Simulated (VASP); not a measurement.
Runs of VASP 6.6.1 on Be2Al5. It takes space group P4/mmm (No. 123, tetragonal). Conventional cell: a = 6.411 Å, b = 6.411 Å, c = 2.688 Å, α = 90.00°, β = 90.00°, γ = 90.00°. Around Be (site symmetry mmm) lie 8 Al at 2.66 Å and 2 Be at 2.69 Å. Al (site symmetry m2m) has 5 Al at 2.64 to 2.69 Å and 4 Be at 2.66 Å as nearest neighbours. Around Al (site symmetry 4/mmm) lie 6 Al at 2.64 to 2.69 Å. The cell comes from a database or a generator and needn't be the stable form of this composition.

| level | potentials or basis | pressure (GPa) | V0 (Å³/atom) | largest force (eV/Å) |
| --- | --- | --- | --- | --- |
| BLYP | VASP PAW PBE potentials, recommended | 0.0 | (a) | - |
| revPBE | VASP PAW PBE potentials, recommended | 0.0 | (c) | - |
| LDA | VASP PAW LDA potentials, recommended | 0.0 | (b) | - |
| PBE | VASP PAW PBE potentials, recommended | 0.0 | 15.81 | 0.01 |
| PW91 | VASP PAW PBE potentials, recommended | 0.0 | 15.89 | 0.01 |
| vdW-DF-cx | VASP PAW PBE potentials, recommended | 0.0 | 15.83 | 0.02 |
| optB88-vdW | VASP PAW PBE potentials, recommended | 0.0 | 16.07 | 0.02 |
| PBEsol | VASP PAW PBE potentials, recommended | 0.0 | 15.55 | 0.01 |

Alike in all rows: task relaxation of cell and atoms; no spin polarisation; cell relaxed; k mesh 3 × 3 × 7; cutoff (eV) 600; smearing fermi-dirac 0.05 eV.

Estimate the missing entries.

(a) 16.75; (b) 15.17; (c) 16.04.

Caveats: the PAW data sets were made with another functional, which shifts forces and pressure a little (some runs).

Timing: 8 timed runs behind this (inputs of 7 atoms) took 34 s to 5.1 min of wall time each (median 57 s), on one MPI rank of Intel Xeon 6975P-C (Granite Rapids). Among them: LDA cell relaxation, 34 s; revPBE cell relaxation, 44 s; PW91 cell relaxation, 57 s; PBE cell relaxation, 58 s; optB88-vdW cell relaxation, 2.2 min; vdW-DF-cx cell relaxation, 5.1 min. Launch command: `mpirun -np 1 vasp_std > vasp.out`. This isn't a like-for-like benchmark. The hosts were shared with other jobs.

Refining the calculation:

The output of the VASP runs behind these results holds a warning:

```
Your highest band is occupied at some k-points! Unless you are
performing a calculation for an insulator or semiconductor, without
unoccupied bands, you have included TOO FEW BANDS!! Please increase
the parameter NBANDS in file INCAR to ensure that the highest band
is unoccupied at all k-points. It is always recommended to include
a few unoccupied bands to accelerate the convergence of
molecular-dynamics runs (even for insulators or semiconductors),
since the presence of unoccupied bands improves wavefunction
prediction and helps to suppress 'band-crossings'.
```

With so few bands the highest one wasn't always empty. A run without an empty band can't tell whether further states should be occupied, and if they should, its results are off.

The runs in the next table were repeated with the change shown and all else as before. The warning no longer appears.

| run | change | quantity | first run | second run |
| --- | --- | --- | --- | --- |
| Be2Al5, vdW-DF-cx, 3×3×7 mesh | NBANDS default → 19 | relaxed volume per atom (Å³) | 15.83 | 15.83 |
| Be2Al5, BLYP, 3×3×7 mesh | NBANDS default → 19 | relaxed volume per atom (Å³) | 16.75 | 16.75 |
| Be2Al5, PBE, 3×3×7 mesh | NBANDS default → 19 | relaxed volume per atom (Å³) | 15.81 | 15.81 |
| Be2Al5, PBEsol, 3×3×7 mesh | NBANDS default → 19 | relaxed volume per atom (Å³) | 15.55 | 15.55 |
| Be2Al5, PW91, 3×3×7 mesh | NBANDS default → 19 | relaxed volume per atom (Å³) | 15.89 | 15.89 |
| Be2Al5, optB88-vdW, 3×3×7 mesh | NBANDS default → 19 | relaxed volume per atom (Å³) | 16.07 | 16.07 |
| Be2Al5, LDA, 3×3×7 mesh | NBANDS default → 19 | relaxed volume per atom (Å³) | 15.17 | 15.17 |
| Be2Al5, revPBE, 3×3×7 mesh | NBANDS default → 19 | relaxed volume per atom (Å³) | 16.04 | 16.04 |

The values in the table hardly move, which could only be known by checking.

All runs used VASP 6.6.1, the later ones in a build with local bug fixes. The second runs took 46 s to 22 min each on one core of an Intel Xeon, on a shared host.
